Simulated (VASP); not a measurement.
# What goes wrong when the modes of InSe are computed with a bad input, part 2 of 3

Some phonon runs on InSe get a fault in the input on purpose. Which of them show, and how? The starting structure is a computed structure from the Materials Project.

VASP 6.6.1.

## Step 2: Reference modes (continued)

Level of this step: LDA; plane waves and PAW (In_d, Se) (VASP).

OUTCAR, selected parts (step 2):

```text
ion  position               nearest neighbor table
   1  0.333  0.667  0.084-   7 2.62   7 2.62   7 2.62   2 2.74
   2  0.333  0.667  0.916-   8 2.62   8 2.62   8 2.62   1 2.74
   3  0.000  0.000  0.416-   5 2.62   5 2.62   5 2.62   4 2.74
   4  0.000  0.000  0.584-   6 2.62   6 2.62   6 2.62   3 2.74
   5  0.333  0.667  0.338-   3 2.62   3 2.62   3 2.62
   6  0.333  0.667  0.662-   4 2.62   4 2.62   4 2.62
   7  0.667  0.333  0.162-   1 2.62   1 2.62   1 2.62
   8  0.667  0.333  0.838-   2 2.62   2 2.62   2 2.62

  LATTYP: Found a hexagonal cell.
 ALAT       =     3.9776146520
 C/A-ratio  =     4.0906323872

 Subroutine GETGRP returns: Found 12 space group operations
 (whereof 12 operations were pure point group operations)

The static configuration has the point symmetry D_3h.

 Found     14 irreducible k-points:

   k-points           NKPTS =     14   k-points in BZ     NKDIM =     14   number of bands    NBANDS=     47

   dimension x,y,z NGX =    28 NGY =   28 NGZ =  120
   dimension x,y,z NGXF=    56 NGYF=   56 NGZF=  240

   ENCUT  =  450.0 eV  33.07 Ry    5.75 a.u.   6.88  6.88 28.14*2*pi/ulx,y,z

   NELECT =      76.0000    total number of electrons

 k-points in reciprocal lattice and weights: Automatic mesh
   0.00000000  0.00000000  0.00000000       0.014
   0.16666667  0.00000000  0.00000000       0.083
   0.33333333 -0.00000000  0.00000000       0.083
   0.50000000  0.00000000  0.00000000       0.042
   0.16666667  0.16666667  0.00000000       0.083
   0.33333333  0.16666667  0.00000000       0.167
   0.33333333  0.33333333  0.00000000       0.028
   0.00000000  0.00000000  0.50000000       0.014
   0.16666667  0.00000000  0.50000000       0.083
[...]
0.33333333  0.16666667  0.50000000       0.167
   0.33333333  0.33333333  0.50000000       0.028

 average (electrostatic) potential at core
       1 -96.2596       2 -96.2596       3 -96.2412       4 -96.2412       5 -59.9109
       6 -59.9109       7 -59.9227       8 -59.9227

  Total       -0.0041029     -0.0041029     -0.0024214      0.0000000      0.0000000      0.0000000
  in kB       -0.0294854     -0.0294854     -0.0174013      0.0000000      0.0000000      0.0000000
  external PRESSURE =      -0.0254574 kB  Pullay stress =       0.0000000 kB

  energy-cutoff  :      450.00
  volume of cell :      222.94
      direct lattice vectors                 reciprocal lattice vectors
     3.977614652  0.000000000  0.000000000     0.251406958  0.145149875  0.000000000
    -1.988807326  3.444715335  0.000000000     0.000000000  0.290299750  0.000000000
     0.000000000  0.000000000 16.270959319     0.000000000  0.000000000  0.061459191

 POSITION                                       TOTAL-FORCE (eV/Angst)
 -----------------------------------------------------------------------------------
     -0.00000      2.29648      1.37239         0.000000     -0.000000      0.000786
     -0.00000      2.29648     14.89857         0.000000     -0.000000     -0.000786
      0.00000      0.00000      6.76321        -0.000000      0.000000     -0.001176
      0.00000      0.00000      9.50775         0.000000     -0.000000      0.001176
     -0.00000      2.29648      5.49519        -0.000000      0.000000      0.000097
     -0.00000      2.29648     10.77577        -0.000000     -0.000000     -0.000097
      1.98881      1.14824      2.64158        -0.000000      0.000000     -0.000843
      1.98881      1.14824     13.62938        -0.000000     -0.000000      0.000843
 -----------------------------------------------------------------------------------
    total drift:                               -0.000001      0.000001     -0.000000

 MACROSCOPIC STATIC DIELECTRIC TENSOR (including local field effects in DFT)
 ------------------------------------------------------
           9.687218    -0.000000     0.000000
          -0.000000     9.687218     0.000000
           0.000000    -0.000000   271.415267
 ------------------------------------------------------

 PIEZOELECTRIC TENSOR (including local field effects)  for field in x, y, z        (C/m^2)
          XX          YY          ZZ          XY          YZ          ZX
  --------------------------------------------------------------------------------
  x     0.00000     0.00000     0.00000     0.63254     0.00000     0.00000
  y     0.63254    -0.63254     0.00000     0.00000     0.00000     0.00000
  z     0.00000     0.00000     0.00000     0.00000    -0.00000     0.00000

 BORN EFFECTIVE CHARGES (including local field effects) (in |e|, cummulative output)
 ---------------------------------------------------------------------------------
 ion    1
    1     2.39037     0.00000     0.00000
    2     0.00000     2.39037     0.00000
    3     0.00000     0.00000     2.06999
 ion    2
    1     2.39037     0.00000     0.00000
    2     0.00000     2.39037    -0.00000
    3     0.00000     0.00000     2.06999
 ion    3
    1     2.45496     0.00000     0.00000
    2     0.00000     2.45496     0.00000
    3    -0.00000    -0.00000     1.31902
 ion    4
    1     2.45496     0.00000     0.00000
    2     0.00000     2.45496    -0.00000
    3     0.00000     0.00000     1.31902
 ion    5
    1    -2.41020     0.00000     0.00000
    2     0.00000    -2.41020     0.00000
    3     0.00000    -0.00000    -1.72253
 ion    6
    1    -2.41020     0.00000     0.00000
    2     0.00000    -2.41020    -0.00000
    3    -0.00000     0.00000    -1.72253
 ion    7
    1    -2.43512     0.00000     0.00000
    2     0.00000    -2.43512     0.00000
    3    -0.00000     0.00000    -1.66648
 ion    8
    1    -2.43512     0.00000     0.00000
    2     0.00000    -2.43512     0.00000
    3     0.00000    -0.00000    -1.66648

 Eigenvectors and eigenvalues of the dynamical matrix
 ----------------------------------------------------

   1 f  =    6.848470 THz    43.030206 2PiTHz  228.440368 cm-1    28.322983 meV
             X         Y         Z           dx          dy          dz
     -0.000000  2.296477  1.372385    -0.000000   -0.000000    0.251873
     -0.000000  2.296477 14.898574     0.000000   -0.000000   -0.251873
      0.000000  0.000000  6.763207     0.000000    0.000000    0.536393
      0.000000  0.000000  9.507752    -0.000000    0.000000   -0.536393
     -0.000000  2.296477  5.495193    -0.000000   -0.000000   -0.351305
     -0.000000  2.296477 10.775766     0.000000   -0.000000    0.351305
      1.988807  1.148238  2.641575     0.000000    0.000000   -0.159459
      1.988807  1.148238 13.629384    -0.000000    0.000000    0.159459

   2 f  =    6.818721 THz    42.843288 2PiTHz  227.448050 cm-1    28.199951 meV
             X         Y         Z           dx          dy          dz
[...]
-0.000000  2.296477 10.775766    -0.000000   -0.000000    0.164811
      1.988807  1.148238  2.641575     0.000000    0.000000    0.348946
      1.988807  1.148238 13.629384     0.000000   -0.000000   -0.348946

   3 f  =    6.012852 THz    37.779866 2PiTHz  200.567170 cm-1    24.867149 meV
             X         Y         Z           dx          dy          dz
     -0.000000  2.296477  1.372385     0.000000    0.000000   -0.279893
     -0.000000  2.296477 14.898574    -0.000000   -0.000000   -0.279893
      0.000000  0.000000  6.763207    -0.000000   -0.000000    0.335929
      0.000000  0.000000  9.507752     0.000000    0.000000    0.335929
     -0.000000  2.296477  5.495193     0.000000    0.000000   -0.425640
     -0.000000  2.296477 10.775766    -0.000000   -0.000000   -0.425640
      1.988807  1.148238  2.641575    -0.000000   -0.000000    0.357270
      1.988807  1.148238 13.629384     0.000000    0.000000    0.357270

   4 f  =    5.698712 THz    35.806066 2PiTHz  190.088585 cm-1    23.567970 meV
             X         Y         Z           dx          dy          dz
     -0.000000  2.296477  1.372385    -0.000000   -0.000000   -0.346876
     -0.000000  2.296477 14.898574    -0.000000   -0.000000   -0.346876
      0.000000  0.000000  6.763207     0.000000    0.000000   -0.288742
      0.000000  0.000000  9.507752     0.000000   -0.000000   -0.288742
     -0.000000  2.296477  5.495193    -0.000000   -0.000000    0.350087
     -0.000000  2.296477 10.775766    -0.000000    0.000000    0.350087
      1.988807  1.148238  2.641575     0.000000    0.000000    0.416827
      1.988807  1.148238 13.629384     0.000000    0.000000    0.416827

   5 f  =    5.401335 THz    33.937590 2PiTHz  180.169148 cm-1    22.338117 meV
             X         Y         Z           dx          dy          dz
     -0.000000  2.296477  1.372385    -0.000039   -0.184618    0.000000
     -0.000000  2.296477 14.898574    -0.000039   -0.184618    0.000000
      0.000000  0.000000  6.763207     0.000084    0.402344    0.000000
      0.000000  0.000000  9.507752     0.000084    0.402344   -0.000000
     -0.000000  2.296477  5.495193    -0.000105   -0.498332    0.000000
     -0.000000  2.296477 10.775766    -0.000105   -0.498332   -0.000000
      1.988807  1.148238  2.641575     0.000050    0.236010   -0.000000
      1.988807  1.148238 13.629384     0.000050    0.236010   -0.000000

   6 f  =    5.401335 THz    33.937590 2PiTHz  180.169148 cm-1    22.338117 meV
             X         Y         Z           dx          dy          dz
     -0.000000  2.296477  1.372385     0.184618   -0.000039   -0.000000
     -0.000000  2.296477 14.898574     0.184618   -0.000039   -0.000000
      0.000000  0.000000  6.763207    -0.402344    0.000084    0.000000
      0.000000  0.000000  9.507752    -0.402344    0.000084   -0.000000
     -0.000000  2.296477  5.495193     0.498332   -0.000105    0.000000
     -0.000000  2.296477 10.775766     0.498332   -0.000105   -0.000000
      1.988807  1.148238  2.641575    -0.236010    0.000050    0.000000
      1.988807  1.148238 13.629384    -0.236010    0.000050    0.000000

   7 f  =    5.320624 THz    33.430470 2PiTHz  177.476929 cm-1    22.004325 meV
             X         Y         Z           dx          dy          dz
     -0.000000  2.296477  1.372385    -0.000043    0.408895   -0.000000
     -0.000000  2.296477 14.898574    -0.000043    0.408895   -0.000000
      0.000000  0.000000  6.763207    -0.000020    0.191344   -0.000000
      0.000000  0.000000  9.507752    -0.000020    0.191344   -0.000000
     -0.000000  2.296477  5.495193     0.000024   -0.230490    0.000000
     -0.000000  2.296477 10.775766     0.000024   -0.230490    0.000000
      1.988807  1.148238  2.641575     0.000052   -0.493018    0.000000
      1.988807  1.148238 13.629384     0.000052   -0.493018    0.000000

   8 f  =    5.320624 THz    33.430470 2PiTHz  177.476929 cm-1    22.004325 meV
             X         Y         Z           dx          dy          dz
     -0.000000  2.296477  1.372385     0.408895    0.000043   -0.000000
     -0.000000  2.296477 14.898574     0.408895    0.000043   -0.000000
      0.000000  0.000000  6.763207     0.191344    0.000020    0.000000
      0.000000  0.000000  9.507752     0.191344    0.000020   -0.000000
     -0.000000  2.296477  5.495193    -0.230490   -0.000024    0.000000
     -0.000000  2.296477 10.775766    -0.230490   -0.000024   -0.000000
      1.988807  1.148238  2.641575    -0.493018   -0.000052    0.000000
      1.988807  1.148238 13.629384    -0.493018   -0.000052    0.000000

   9 f  =    5.290717 THz    33.242555 2PiTHz  176.479321 cm-1    21.880637 meV
             X         Y         Z           dx          dy          dz
     -0.000000  2.296477  1.372385    -0.000010   -0.183416    0.000000
     -0.000000  2.296477 14.898574     0.000010    0.183416   -0.000000
      0.000000  0.000000  6.763207     0.000022    0.389163    0.000000
      0.000000  0.000000  9.507752    -0.000022   -0.389163    0.000000
     -0.000000  2.296477  5.495193    -0.000029   -0.504110   -0.000000
     -0.000000  2.296477 10.775766     0.000029    0.504110    0.000000
      1.988807  1.148238  2.641575     0.000014    0.246545   -0.000000
      1.988807  1.148238 13.629384    -0.000014   -0.246545   -0.000000

  10 f  =    5.290717 THz    33.242555 2PiTHz  176.479321 cm-1    21.880637 meV
             X         Y         Z           dx          dy          dz
     -0.000000  2.296477  1.372385    -0.183416    0.000010   -0.000000
     -0.000000  2.296477 14.898574     0.183416   -0.000010   -0.000000
      0.000000  0.000000  6.763207     0.389163   -0.000022   -0.000000
      0.000000  0.000000  9.507752    -0.389163    0.000022    0.000000
     -0.000000  2.296477  5.495193    -0.504110    0.000029   -0.000000
     -0.000000  2.296477 10.775766     0.504110   -0.000029    0.000000
      1.988807  1.148238  2.641575     0.246545   -0.000014    0.000000
      1.988807  1.148238 13.629384    -0.246545    0.000014    0.000000

  11 f  =    5.206706 THz    32.714696 2PiTHz  173.677004 cm-1    21.533194 meV
             X         Y         Z           dx          dy          dz
     -0.000000  2.296477  1.372385    -0.000139   -0.394677   -0.000000
     -0.000000  2.296477 14.898574     0.000139    0.394677   -0.000000
      0.000000  0.000000  6.763207    -0.000067   -0.190197    0.000000
      0.000000  0.000000  9.507752     0.000067    0.190197    0.000000
    [... 145 further lines ...]
      1.988807  1.148238  2.641575     0.000000    0.000000   -0.312884
      1.988807  1.148238 13.629384     0.000000    0.000000   -0.312884

 MACROSCOPIC STATIC DIELECTRIC TENSOR IONIC CONTRIBUTION
 ------------------------------------------------------
           3.557596     0.000000     0.000000
           0.000000     3.557596     0.000000
           0.000000     0.000000     2.104744
 ------------------------------------------------------

 ELASTIC MODULI CONTR FROM IONIC RELAXATION (kBar)
 Direction    XX          YY          ZZ          XY          YZ          ZX
 --------------------------------------------------------------------------------
 XX        -335.4657    -86.4611   -162.6191     -0.0000     -0.0000      0.0000
 YY         -86.4611   -335.4657   -162.6191     -0.0000      0.0000      0.0000
 ZZ        -162.6191   -162.6191   -649.0899     -0.0000     -0.0000      0.0000
 XY          -0.0000     -0.0000     -0.0000   -124.5023     -0.0000     -0.0000
 YZ           0.0000     -0.0000     -0.0000     -0.0000   -240.3497      0.0000
 ZX           0.0000      0.0000      0.0000     -0.0000      0.0000   -304.4789
 --------------------------------------------------------------------------------

 PIEZOELECTRIC TENSOR IONIC CONTR  for field in x, y, z        (C/m^2)
          XX          YY          ZZ          XY          YZ          ZX
  --------------------------------------------------------------------------------
  x    -0.00000     0.00000    -0.00000    -0.61011    -0.00000    -0.00000
  y    -0.61011     0.61011     0.00000    -0.00000    -0.00000    -0.00000
  z    -0.00000    -0.00000    -0.00000    -0.00000     0.00000    -0.00000
```

Energies printed during the response cycles are not total energies of the cell.

Reference: the zone-centre modes are at the top A2'' (3) 200.6, A2'' (2) 190.1, E' (2) 180.2, E'' (3) 173.7 cm⁻¹, at the bottom E'' (2) 40.5, E'' (1) 36.7, A2'' (1) 34.6, E' (1) 21.1 cm⁻¹, with 2 more of the listed ones between (levels within 1 cm⁻¹ of another are left out).

## Step 3: Modes with finite displacements, else as the reference

Against step 2 the input has IBRION = 6, NFREE = 2, POTIM = 0.015 and no LEPSILON (also changed: NSW).

Contents of INCAR:

```
SYSTEM = InSe
PREC = Accurate
ENCUT = 450
EDIFF = 1E-08
NELM = 100
ISMEAR = 0
SIGMA = 0.03
LREAL = .FALSE.
ALGO = Normal
GGA = CA
NBANDS = 47
LORBIT = 11
LWAVE = .FALSE.
LCHARG = .FALSE.
KPAR = 4
IBRION = 6
NFREE = 2
POTIM = 0.015
NSW = 1
ISIF = 2
```

Contents of POSCAR:

```
InSe
1.0
    3.9776146520      0.0000000000      0.0000000000
   -1.9888073260      3.4447153351      0.0000000000
    0.0000000000      0.0000000000     16.2709593191
In Se
4 4
Direct
    0.3333333333      0.6666666667      0.0843456828
    0.3333333333      0.6666666667      0.9156543172
    0.0000000000      0.0000000000      0.4156612558
    0.0000000000      0.0000000000      0.5843387442
    0.3333333333      0.6666666667      0.3377301405
    0.3333333333      0.6666666667      0.6622698595
    0.6666666667      0.3333333333      0.1623490864
    0.6666666667      0.3333333333      0.8376509136
```

Contents of KPOINTS:

```
Automatic mesh
0
Gamma
6 6 2
0 0 0
```

PAW data sets: In_d and Se (LDA family, release 64).

On the command line:

```
$ mpirun -np 4 vasp_std
```

The log of the run:

```text
[... set-up lines as in an earlier step ...]
 entering main loop
       N       E                     dE             d eps       ncg     rms          rms(c)
[... 16 cycles as in an earlier step ...]
   1 F= -.33327694E+02 E0= -.33327694E+02  d E =-.693431E-07
[... from here on, the cycles between the ionic steps are left out ...]
   2 F= -.33327095E+02 E0= -.33327095E+02  d E =-.692411E-07
   3 F= -.33327095E+02 E0= -.33327095E+02  d E =-.692347E-07
   4 F= -.33326413E+02 E0= -.33326413E+02  d E =-.252053E-06
   5 F= -.33326361E+02 E0= -.33326361E+02  d E =-.180432E-07
   6 F= -.33327092E+02 E0= -.33327092E+02  d E =-.691619E-07
   7 F= -.33327092E+02 E0= -.33327092E+02  d E =-.691644E-07
   8 F= -.33326352E+02 E0= -.33326352E+02  d E =-.190928E-07
   9 F= -.33326413E+02 E0= -.33326413E+02  d E =-.240220E-06
  10 F= -.33327052E+02 E0= -.33327052E+02  d E =-.694906E-07
  11 F= -.33327052E+02 E0= -.33327052E+02  d E =-.695051E-07
  12 F= -.33326928E+02 E0= -.33326928E+02  d E =-.116154E-06
  13 F= -.33326907E+02 E0= -.33326907E+02  d E =-.420120E-07
  14 F= -.33327068E+02 E0= -.33327068E+02  d E =-.694999E-07
  15 F= -.33327068E+02 E0= -.33327068E+02  d E =-.694587E-07
  16 F= -.33326916E+02 E0= -.33326916E+02  d E =-.369512E-07
  17 F= -.33326951E+02 E0= -.33326951E+02  d E =-.130229E-06
 Finite differences progress:
  Degree of freedom:   8/  8
  Displacement:        2/  2
  Total:              16/ 16
```

Wall time 7 min (4 MPI ranks of Intel Xeon 6975P-C (Granite Rapids), shared host); peak memory 2.2 GiB; 28 min of CPU time.

Parts of OUTCAR (step 3):

```text
  Total        0.1073136      0.1073136      0.1119619      0.0000000     -0.0000000     -0.0000000
  in kB        0.7712162      0.7712162      0.8046215      0.0000000     -0.0000000     -0.0000000
  external PRESSURE =       0.7823513 kB  Pullay stress =       0.0000000 kB

 POSITION                                       TOTAL-FORCE (eV/Angst)
 -----------------------------------------------------------------------------------
     -0.00000      2.29648      1.37239        -0.000000      0.000000     -0.093665
     -0.00000      2.29648     14.89857         0.000000     -0.000000     -0.000962
      0.00000      0.00000      6.76321         0.000000     -0.000000     -0.000313
      0.00000      0.00000      9.50775        -0.000000     -0.000000      0.003653
     -0.00000      2.29648      5.49519         0.000000     -0.000000     -0.005085
     -0.00000      2.29648     10.77577         0.000000     -0.000000     -0.002773
      1.98881      1.14824      2.62658        -0.000000     -0.000000      0.100854
      1.98881      1.14824     13.62938         0.000000     -0.000000     -0.001709
 -----------------------------------------------------------------------------------
    total drift:                               -0.000001      0.000001      0.000127

  FREE ENERGIE OF THE ION-ELECTRON SYSTEM (eV)
  ---------------------------------------------------
  free  energy   TOTEN  =       -33.3269513216 eV

  energy  without entropy=      -33.3269511914  energy(sigma->0) =      -33.32695126

[... 2 parts as in an earlier step ...]

[... 1 further part left out ...]
[key lines of the parts left out:]
E-fermi :   4.6187
```

The last energy, forces and stress in OUTCAR belong to the last displaced cell, not to that of POSCAR.

With finite displacements, else as the reference the compared modes are at the top A2'' (3) 199.4, A2'' (2) 189.9 cm⁻¹, at the bottom A2'' (1) 35.1, E' (1) 21.0 cm⁻¹, with 6 more of the listed ones between; the largest shift among the levels compared is -1.2 cm⁻¹, in A2'' (3), from the reference.

## Going back: too coarse a k mesh for the dielectric tensor

The dielectric tensor of the phonon run of InSe at LDA with a 6×6×2 mesh, ENCUT = 450 and 27.87 Å³ of cell an atom comes from a 6×6×2 mesh. It converges far more slowly with the k mesh than the energy does, because the transitions with the least energy weigh most and often lie in a small part of the zone. VASP doesn't warn of that, so only denser meshes can show it.

The rerun has a denser mesh (without the modes, to save time). Changes to INCAR:

```diff
-KPAR = 4
-IBRION = 8
```

KPOINTS:

```
Automatic mesh
0
Gamma
24 24 8
0 0 0
```

VASP rounds the bands to 48 for these ranks. The runs side by side:

| run | k mesh | ε∞ xx | ε∞ zz | Born charge zz of the first In (e) | Born charge zz of the first Se (e) | wall time |
| --- | --- | --- | --- | --- | --- | --- |
| first run | 6×6×2 | 9.687 | 271.415 | 2.070 | -1.723 | 16 min |
| the same again | 6×6×2 | 9.687 | 271.408 | 2.070 | -1.723 | 7.4 min (on 32 ranks) |
| test | 9×9×3 | 8.917 | 87.326 | 1.571 | -1.407 | 4.7 min (on 32 ranks) |
| test | 12×12×4 | 8.827 | 43.055 | 1.452 | -1.329 | 11 min (on 32 ranks) |
| test | 18×18×6 | 8.843 | 21.148 | 1.398 | -1.294 | 40 min (on 32 ranks) |
| rerun | 24×24×8 | 8.866 | 16.307 | 1.386 | -1.286 | 1.6 h |

The series hasn't fully settled: in its last step ε∞ zz goes from 21.148 to 16.307 (-22.9 %), so the rerun's values aren't final. The first run was on 4 MPI ranks of Intel Xeon 6975P-C (Granite Rapids), shared host. The new runs used another build of VASP 6.6.1, and the rerun was on 8 MPI ranks of AMD EPYC (Zen 3) in a virtual machine, shared host.

ε∞ xx goes from 9.687 to 8.866 (-8.5 %), ε∞ zz goes from 271.415 to 16.307 (-94.0 %) and the Born charge zz of the first In goes from 2.070 to 1.386 e (-33.1 %). The new values replace the first ones. Whatever else rests on the first run is still printed as it gave it, and may be off too.

(Continued in part 3 of 3.)

[Lines on the potential files, build, host, timing and source positions are cut from VASP's logs without a mark.]

[Logs are printed without paths, hosts, clocks, repeated set-up lines and the standing remarks that a program may print on its own settings, such as how far it seeks lower states.]

[Hosts, paths, dates, database ids (printed as entryN), source tags and the programs' standing remarks are cut or masked in the printed files.]
